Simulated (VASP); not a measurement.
# TiClO: structure and properties in VASP, part 4 of 6

What structure and properties does rev-vdW-DF2 give TiClO, and how near are they to the measured ones? The start is a cell from a database of measured crystal structures.

VASP 6.6.1; rev-vdW-DF2, no spin polarisation; plane waves and PAW (Ti_sv, Cl, O).

Still holding for the runs below: This run has no spin polarisation, although Ti can carry a moment.

So far. Step 5 (Band structure (rev-vdW-DF2)): Of the bands kept, 2 cross the Fermi level on this path. Step 6 (Total and projected DOS (rev-vdW-DF2)): The finer mesh and the other smearing move the Fermi level by -0.01 eV from the 7×6×3 run, a small shift, which tests the Fermi level alone. Of the states within 0.3 eV of the Fermi level, the largest shares in the PAW spheres are Ti d 72 % and O p 7 %. The rest lies in smaller channels or between the spheres.

The database entry behind the starting cell differs from later determinations by our own check (old inner coordinates), so it need not match the best structure at ambient conditions.

**7. Zone-centre phonons (rev-vdW-DF2)**

Zone-centre modes test whether the atoms sit at a minimum within this cell. IBRION = 6 takes the force constants from differences of forces between displaced cells, so the forces must be tight.

INCAR reads:

```
SYSTEM = TiClO
PREC = Accurate
ENCUT = 520
EDIFF = 1E-08
NELM = 100
ISMEAR = 1
SIGMA = 0.2
LREAL = .FALSE.
ALGO = Normal
GGA = MK
AGGAC = 0
LUSE_VDW = .TRUE.
PARAM1 = 0.1234
PARAM2 = 0.711357
ZAB_VDW = -1.8867
LASPH = .TRUE.
NBANDS = 31
LORBIT = 11
LWAVE = .FALSE.
LCHARG = .FALSE.
KPAR = 4
IBRION = 6
NFREE = 2
POTIM = 0.015
ISIF = 2
NSW = 1
```

POSCAR reads:

```
TiClO
1.0
    3.2525824216      0.0000000000      0.0000000000
    0.0000000000      3.9985872226      0.0000000000
    0.0000000000      0.0000000000      7.4815555595
Ti Cl O
2 2 2
Direct
    0.0000000000      0.5000000000      0.0909541037
    0.5000000000      0.0000000000      0.9090458963
    0.5000000000      0.5000000000      0.3297084860
    0.0000000000      0.0000000000      0.6702915140
    0.5000000000      0.5000000000      0.9198610333
    0.0000000000      0.0000000000      0.0801389667
```

KPOINTS reads:

```
Automatic mesh
0
Gamma
9 8 4
0 0 0
```

PAW data sets: Ti_sv, Cl and O (PBE family, release 64).

Command:

```console
$ mpirun -np 4 vasp_std
```

Log:

```text
[... set-up lines as in an earlier step ...]
 entering main loop
       N       E                     dE             d eps       ncg     rms          rms(c)
DAV:   1     0.663028095296E+03    0.66303E+03   -0.25159E+04  4650   0.174E+03
DAV:   2     0.614728854515E+02   -0.60156E+03   -0.58000E+03  5042   0.513E+02
DAV:   3    -0.349939676602E+02   -0.96467E+02   -0.94757E+02  7432   0.185E+02
DAV:   4    -0.414211604954E+02   -0.64272E+01   -0.63873E+01  6959   0.451E+01
DAV:   5    -0.418363962963E+02   -0.41524E+00   -0.41512E+00  6664   0.923E+00    0.233E+01
DAV:   6    -0.330952739538E+02    0.87411E+01   -0.56473E+01  6209   0.629E+01    0.907E+00
DAV:   7    -0.328918157255E+02    0.20346E+00   -0.76010E+00  6496   0.203E+01    0.619E+00
DAV:   8    -0.328685679573E+02    0.23248E-01   -0.12892E+00  6087   0.978E+00    0.175E+00
DAV:   9    -0.328249883277E+02    0.43580E-01   -0.25059E-01  6595   0.475E+00    0.804E-01
DAV:  10    -0.328262235469E+02   -0.12352E-02   -0.20180E-02  6438   0.115E+00    0.275E-01
DAV:  11    -0.328263917465E+02   -0.16820E-03   -0.27909E-03  6114   0.420E-01    0.103E-01
DAV:  12    -0.328263401173E+02    0.51629E-04   -0.57889E-04  6601   0.208E-01    0.253E-02
DAV:  13    -0.328263468517E+02   -0.67344E-05   -0.73201E-05  7397   0.744E-02    0.234E-02
DAV:  14    -0.328263442185E+02    0.26332E-05   -0.10490E-05  5637   0.232E-02    0.905E-03
DAV:  15    -0.328263442558E+02   -0.37317E-07   -0.31109E-06  7028   0.120E-02    0.291E-03
DAV:  16    -0.328263443328E+02   -0.76971E-07   -0.10440E-06  5693   0.583E-03    0.197E-03
DAV:  17    -0.328263443484E+02   -0.15654E-07   -0.18108E-07  5593   0.307E-03    0.638E-04
DAV:  18    -0.328263443292E+02    0.19191E-07   -0.35765E-08  4776   0.143E-03    0.215E-04
DAV:  19    -0.328263443345E+02   -0.52542E-08   -0.31028E-09  3571   0.511E-04
   1 F= -.32826344E+02 E0= -.32821213E+02  d E =-.153936E-01
 Found     9 degrees of freedom:
 Finite differences POTIM= 0.01500 DOF=   9
 bond charge predicted
       N       E                     dE             d eps       ncg     rms          rms(c)
DAV:   1    -0.328164586348E+02    0.98857E-02   -0.75407E-01  7117   0.149E+01    0.188E-01
DAV:   2    -0.328251428277E+02   -0.86842E-02   -0.94689E-02  5904   0.199E+00    0.888E-02
DAV:   3    -0.328254025589E+02   -0.25973E-03   -0.41547E-03  9188   0.525E-01    0.110E-01
DAV:   4    -0.328253007660E+02    0.10179E-03   -0.13795E-03  8394   0.336E-01    0.474E-02
DAV:   5    -0.328252983998E+02    0.23662E-05   -0.12321E-04  8449   0.119E-01    0.894E-03
DAV:   6    -0.328252993209E+02   -0.92113E-06   -0.14722E-05  7363   0.360E-02    0.588E-03
DAV:   7    -0.328252993812E+02   -0.60240E-07   -0.11068E-06  8963   0.894E-03    0.321E-03
DAV:   8    -0.328252994287E+02   -0.47495E-07   -0.31401E-07  8366   0.385E-03    0.875E-04
DAV:   9    -0.328252994399E+02   -0.11263E-07   -0.54588E-08  6281   0.158E-03    0.236E-04
DAV:  10    -0.328252994442E+02   -0.42792E-08   -0.46881E-09  4912   0.555E-04
   2 F= -.32825299E+02 E0= -.32820172E+02  d E =-.153813E-01
[... from here on, the cycles between the ionic steps are left out ...]
   3 F= -.32825299E+02 E0= -.32820172E+02  d E =-.153813E-01
   4 F= -.32824801E+02 E0= -.32819675E+02  d E =-.153799E-01
   5 F= -.32824801E+02 E0= -.32819675E+02  d E =-.153800E-01
   6 F= -.32826541E+02 E0= -.32821583E+02  d E =-.148758E-01
   7 F= -.32823230E+02 E0= -.32818045E+02  d E =-.155571E-01
   8 F= -.32825850E+02 E0= -.32820719E+02  d E =-.153914E-01
   9 F= -.32825850E+02 E0= -.32820719E+02  d E =-.153913E-01
  10 F= -.32826146E+02 E0= -.32821016E+02  d E =-.153892E-01
  11 F= -.32826146E+02 E0= -.32821016E+02  d E =-.153891E-01
  12 F= -.32825530E+02 E0= -.32820469E+02  d E =-.151841E-01
  13 F= -.32824835E+02 E0= -.32819638E+02  d E =-.155913E-01
  14 F= -.32825323E+02 E0= -.32820217E+02  d E =-.153179E-01
  15 F= -.32825323E+02 E0= -.32820217E+02  d E =-.153179E-01
  16 F= -.32824736E+02 E0= -.32819620E+02  d E =-.153472E-01
  17 F= -.32824736E+02 E0= -.32819620E+02  d E =-.153472E-01
  18 F= -.32825293E+02 E0= -.32819883E+02  d E =-.162301E-01
 Finite differences progress:
  Degree of freedom:   9/  9
  Displacement:        1/  2
  Total:              17/ 18
 bond charge predicted
       N       E                     dE             d eps       ncg     rms          rms(c)
DAV:   1    -0.328197717495E+02    0.55216E-02   -0.50822E+00  4650   0.116E+01    0.309E-01
DAV:   2    -0.328259779217E+02   -0.62062E-02   -0.74225E-02  5483   0.154E+00    0.219E-01
DAV:   3    -0.328257557316E+02    0.22219E-03   -0.51811E-03  6693   0.625E-01    0.196E-01
DAV:   4    -0.328256296257E+02    0.12611E-03   -0.50571E-03  6406   0.635E-01    0.149E-01
DAV:   5    -0.328253879019E+02    0.24172E-03   -0.16036E-03  6060   0.344E-01    0.274E-02
DAV:   6    -0.328253984207E+02   -0.10519E-04   -0.16103E-04  5450   0.938E-02    0.217E-02
DAV:   7    -0.328253957130E+02    0.27077E-05   -0.17275E-05  6460   0.305E-02    0.111E-02
DAV:   8    -0.328253954680E+02    0.24497E-06   -0.44254E-06  6990   0.174E-02    0.526E-03
DAV:   9    -0.328253953857E+02    0.82297E-07   -0.14047E-06  6743   0.952E-03    0.149E-03
DAV:  10    -0.328253954125E+02   -0.26836E-07   -0.54550E-07  5692   0.483E-03    0.107E-03
DAV:  11    -0.328253954054E+02    0.71304E-08   -0.66289E-08  5387   0.212E-03
  19 F= -.32825395E+02 E0= -.32820642E+02  d E =-.142617E-01
 Finite differences progress:
  Degree of freedom:   9/  9
  Displacement:        2/  2
  Total:              18/ 18
```

Run time: 41 min. Hardware: 4 MPI ranks of Intel Xeon Platinum 8488C (Sapphire Rapids), shared host; peak memory 2.5 GiB; 2.6 h of CPU time.

From OUTCAR (step 7):

```text
   k-points           NKPTS =     75   k-points in BZ     NKDIM =     75   number of bands    NBANDS=     31

   NELECT =      50.0000    total number of electrons

 E-fermi :   5.0809

 k-point     1 :       0.0000    0.0000    0.0000
  band No.  band energies     occupation
    ...
     22       1.9649      2.00000
     23       1.9711      2.00000
     24       2.3480      2.00000
     25       4.3987      2.00002
     26       4.7134      2.02607
     27       5.5838     -0.00217
     28       5.7755     -0.00001
     29       6.1364     -0.00000
     30       6.5061     -0.00000
     31       7.0163     -0.00000

Total vdW correction in eV:      8.2179794

  Total       -0.4248865      0.2097380      0.0259784      0.0000000      0.0000000      0.0000000
  in kB       -6.9961115      3.4535118      0.4277564      0.0000000      0.0000000      0.0000000
  external PRESSURE =      -1.0382811 kB  Pullay stress =       0.0000000 kB

 POSITION                                       TOTAL-FORCE (eV/Angst)
 -----------------------------------------------------------------------------------
      0.00000      1.99929      0.68048         0.000000      0.000000      0.069853
      1.62629      0.00000      6.80108         0.000000      0.000000     -0.170598
      1.62629      1.99929      2.46673         0.000000      0.000000     -0.003536
      0.00000      0.00000      5.01482         0.000000      0.000000     -0.027756
      1.62629      1.99929      6.86699         0.000000      0.000000      0.130683
      0.00000      0.00000      0.59956         0.000000      0.000000      0.001355
 -----------------------------------------------------------------------------------
    total drift:                                0.000000      0.000000     -0.000186

  FREE ENERGIE OF THE ION-ELECTRON SYSTEM (eV)
  ---------------------------------------------------
  free  energy   TOTEN  =       -32.8253954054 eV

  energy  without entropy=      -32.8111337505  energy(sigma->0) =      -32.82064152

Total vdW correction in eV:      8.2179825

 Eigenvectors and eigenvalues of the dynamical matrix
 ----------------------------------------------------

   1 f  =   16.976046 THz   106.663643 2PiTHz  566.259942 cm-1    70.207253 meV
             X         Y         Z           dx          dy          dz
      0.000000  1.999294  0.680478     0.000000   -0.272323   -0.000000
      1.626291  0.000000  6.801077     0.000000    0.272323   -0.000000
      1.626291  1.999294  2.466732     0.000000   -0.013430   -0.000000
      0.000000  0.000000  5.014823    -0.000000    0.013430   -0.000000
      1.626291  1.999294  6.881991    -0.000000   -0.652426    0.000000
      0.000000  0.000000  0.599564    -0.000000    0.652426   -0.000000

   2 f  =   15.645145 THz    98.301348 2PiTHz  521.865878 cm-1    64.703093 meV
             X         Y         Z           dx          dy          dz
      0.000000  1.999294  0.680478     0.000000   -0.350481   -0.000000
      1.626291  0.000000  6.801077     0.000000   -0.350481   -0.000000
      1.626291  1.999294  2.466732     0.000000   -0.005193   -0.000000
      0.000000  0.000000  5.014823     0.000000   -0.005193   -0.000000
      1.626291  1.999294  6.881991    -0.000000    0.614114    0.000000
      0.000000  0.000000  0.599564    -0.000000    0.614114    0.000000

   3 f  =   13.939982 THz    87.587493 2PiTHz  464.987763 cm-1    57.651109 meV
             X         Y         Z           dx          dy          dz
      0.000000  1.999294  0.680478     0.324138    0.000000   -0.000000
      1.626291  0.000000  6.801077     0.324138    0.000000   -0.000000
      1.626291  1.999294  2.466732     0.044445    0.000000    0.000000
      0.000000  0.000000  5.014823     0.044445   -0.000000    0.000000
      1.626291  1.999294  6.881991    -0.626865   -0.000000   -0.000000
      0.000000  0.000000  0.599564    -0.626865   -0.000000    0.000000

[...]
0.000000  0.000000  5.014823     0.000000    0.000000    0.470926
      1.626291  1.999294  6.881991     0.000000   -0.000000   -0.334689
      0.000000  0.000000  0.599564    -0.000000    0.000000    0.334689

   8 f  =   10.116749 THz    63.565410 2PiTHz  337.458432 cm-1    41.839494 meV
             X         Y         Z           dx          dy          dz
      0.000000  1.999294  0.680478     0.000000   -0.000000    0.344691
      1.626291  0.000000  6.801077     0.000000   -0.000000    0.344691
      1.626291  1.999294  2.466732     0.000000    0.000000   -0.566072
      0.000000  0.000000  5.014823    -0.000000   -0.000000   -0.566072
      1.626291  1.999294  6.881991     0.000000    0.000000    0.246475
      0.000000  0.000000  0.599564    -0.000000    0.000000    0.246475

   9 f  =    6.600513 THz    41.472246 2PiTHz  220.169411 cm-1    27.297516 meV
             X         Y         Z           dx          dy          dz
      0.000000  1.999294  0.680478     0.392270   -0.000000    0.000000
      1.626291  0.000000  6.801077     0.392270    0.000000   -0.000000
      1.626291  1.999294  2.466732    -0.565365    0.000000    0.000000
      0.000000  0.000000  5.014823    -0.565365   -0.000000    0.000000
      1.626291  1.999294  6.881991     0.162750    0.000000    0.000000
      0.000000  0.000000  0.599564     0.162750   -0.000000   -0.000000

  10 f  =    6.303950 THz    39.608885 2PiTHz  210.277133 cm-1    26.071030 meV
             X         Y         Z           dx          dy          dz
      0.000000  1.999294  0.680478    -0.000000   -0.636399   -0.000000
      1.626291  0.000000  6.801077    -0.000000    0.636399    0.000000
      1.626291  1.999294  2.466732    -0.000000    0.161846   -0.000000
      0.000000  0.000000  5.014823     0.000000   -0.161846    0.000000
      1.626291  1.999294  6.881991     0.000000    0.262302    0.000000
      0.000000  0.000000  0.599564    -0.000000   -0.262302   -0.000000

  11 f  =    5.993284 THz    37.656917 2PiTHz  199.914451 cm-1    24.786222 meV
             X         Y         Z           dx          dy          dz
      0.000000  1.999294  0.680478    -0.268190   -0.000000   -0.000000
      1.626291  0.000000  6.801077     0.268190    0.000000   -0.000000
      1.626291  1.999294  2.466732     0.629648    0.000000    0.000000
      0.000000  0.000000  5.014823    -0.629648   -0.000000    0.000000
      1.626291  1.999294  6.881991    -0.177812    0.000000   -0.000000
      0.000000  0.000000  0.599564     0.177812   -0.000000   -0.000000

  12 f  =    4.833473 THz    30.369605 2PiTHz  161.227298 cm-1    19.989628 meV
             X         Y         Z           dx          dy          dz
      0.000000  1.999294  0.680478    -0.000000   -0.000000   -0.538419
      1.626291  0.000000  6.801077    -0.000000   -0.000000    0.538419
      1.626291  1.999294  2.466732    -0.000000    0.000000   -0.458238
      0.000000  0.000000  5.014823    -0.000000    0.000000    0.458238
      1.626291  1.999294  6.881991     0.000000   -0.000000   -0.011093
      0.000000  0.000000  0.599564     0.000000   -0.000000    0.011093

  13 f  =    4.151426 THz    26.084181 2PiTHz  138.476676 cm-1    17.168912 meV
             X         Y         Z           dx          dy          dz
      0.000000  1.999294  0.680478     0.000000    0.368550   -0.000000
      1.626291  0.000000  6.801077    -0.000000    0.368550    0.000000
      1.626291  1.999294  2.466732     0.000000   -0.567385   -0.000000
      0.000000  0.000000  5.014823    -0.000000   -0.567385    0.000000
      1.626291  1.999294  6.881991     0.000000    0.205537   -0.000000
      0.000000  0.000000  0.599564    -0.000000    0.205537    0.000000
    [... 42 further lines ...]
      0.000000  0.000000  5.014823     0.000000   -0.000000    0.422488
      1.626291  1.999294  6.881991     0.000000   -0.000000    0.283971
      0.000000  0.000000  0.599564     0.000000   -0.000000    0.283971

 ELASTIC MODULI CONTR FROM IONIC RELAXATION (kBar)
 Direction    XX          YY          ZZ          XY          YZ          ZX
 --------------------------------------------------------------------------------
 XX        -766.3188   -810.7876   -803.8606      0.0000      0.0000      0.0000
 YY        -810.7876  -1279.2773   -365.6335      0.0000      0.0000      0.0000
 ZZ        -803.8606   -365.6335  -1401.6991      0.0000     -0.0000      0.0000
 XY           0.0000      0.0000      0.0000      0.0000      0.0000      0.0000
 YZ           0.0000      0.0000     -0.0000      0.0000   -201.5147     -0.0000
 ZX           0.0000      0.0000      0.0000      0.0000     -0.0000   -853.2670
 --------------------------------------------------------------------------------

[... 7 parts as in an earlier step ...]

[... 9 further parts left out ...]
```

The last energy, forces, stress and levels in OUTCAR belong to the last displaced cell, not to the cell of POSCAR.

This step gave:

- bands: 31
- irreducible k-points: 75
- pressure of the cell: 0.1093 GPa
- largest force of the cell: 0.1114 eV/Å

Modes at Γ, with each element's share of the kinetic energy:

```
mode  frequency (cm⁻¹)  symmetry  Ti %  Cl %  O %
   1              -0.1  acoustic    48    36   16
   2              -0.1  acoustic    48    36   16
   3               0.0  acoustic    48    36   16
   4             113.7        Bg     4    95    1
   5             121.2        Bg    67    20   13
   6             138.5        Bu    27    64    8
   7             161.2        Ag    58    42    0
   8             199.9        Bg    14    79    6
   9             210.3        Bg    81     5   14
  10             220.2        Bu    31    64    5
  11             337.5        Bu    24    64   12
  12             341.5        Ag    33    44   22
  13             403.3        Bg    19     1   81
  14             404.7        Ag     9    14   78
  15             433.6        Bu    28     0   72
  16             465.0        Bu    21     0   79
  17             521.9        Bu    25     0   75
  18             566.3        Bg    15     0   85
```

Displacements in mode 4 (113.7 cm⁻¹), the largest set to 1:
```
Ti1  0.00  0.18  0.00
Ti2  0.00 -0.18  0.00
Cl3  0.00  1.00  0.00
Cl4  0.00 -1.00  0.00
O5   0.00 -0.16  0.00
O6   0.00  0.16  0.00
```

Displacements in mode 8 (199.9 cm⁻¹), the largest set to 1:
```
Ti1 -0.37  0.00  0.00
Ti2  0.37  0.00  0.00
Cl3  1.00  0.00  0.00
Cl4 -1.00  0.00  0.00
O5  -0.42  0.00  0.00
O6   0.42  0.00  0.00
```

The three acoustic modes lie within 0.1 cm⁻¹ of zero, and all others are real. By the characters of their eigenvectors the optical modes sort into (cm⁻¹) Raman active: Bg 114, Bg 121, Ag 161, Bg 200, Bg 210, Ag 341, Bg 403, Ag 405, Bg 566; infrared active: Bu 138, Bu 220, Bu 337, Bu 434, Bu 465, Bu 522. B labels carry no number here, since it depends on the setting of the axes. With a centre of inversion no mode is active in both.

[end of part 4 of 6]

[Lines on the potential files, build, host, timing and source positions are cut from VASP's logs without a mark.]

[Logs are printed without paths, hosts, clocks, repeated set-up lines and the standing remarks that a program may print on its own settings, such as how far it seeks lower states.]

[Hosts, paths, dates, database ids (printed as entryN), source tags and the programs' standing remarks are cut or masked in the printed files.]

[A measured line is paired with the nearest computed mode of its activity, which favours agreement.]

[In band tables of VASP the shares of atoms and orbitals are scaled to a sum of 1 inside the atoms' spheres.]
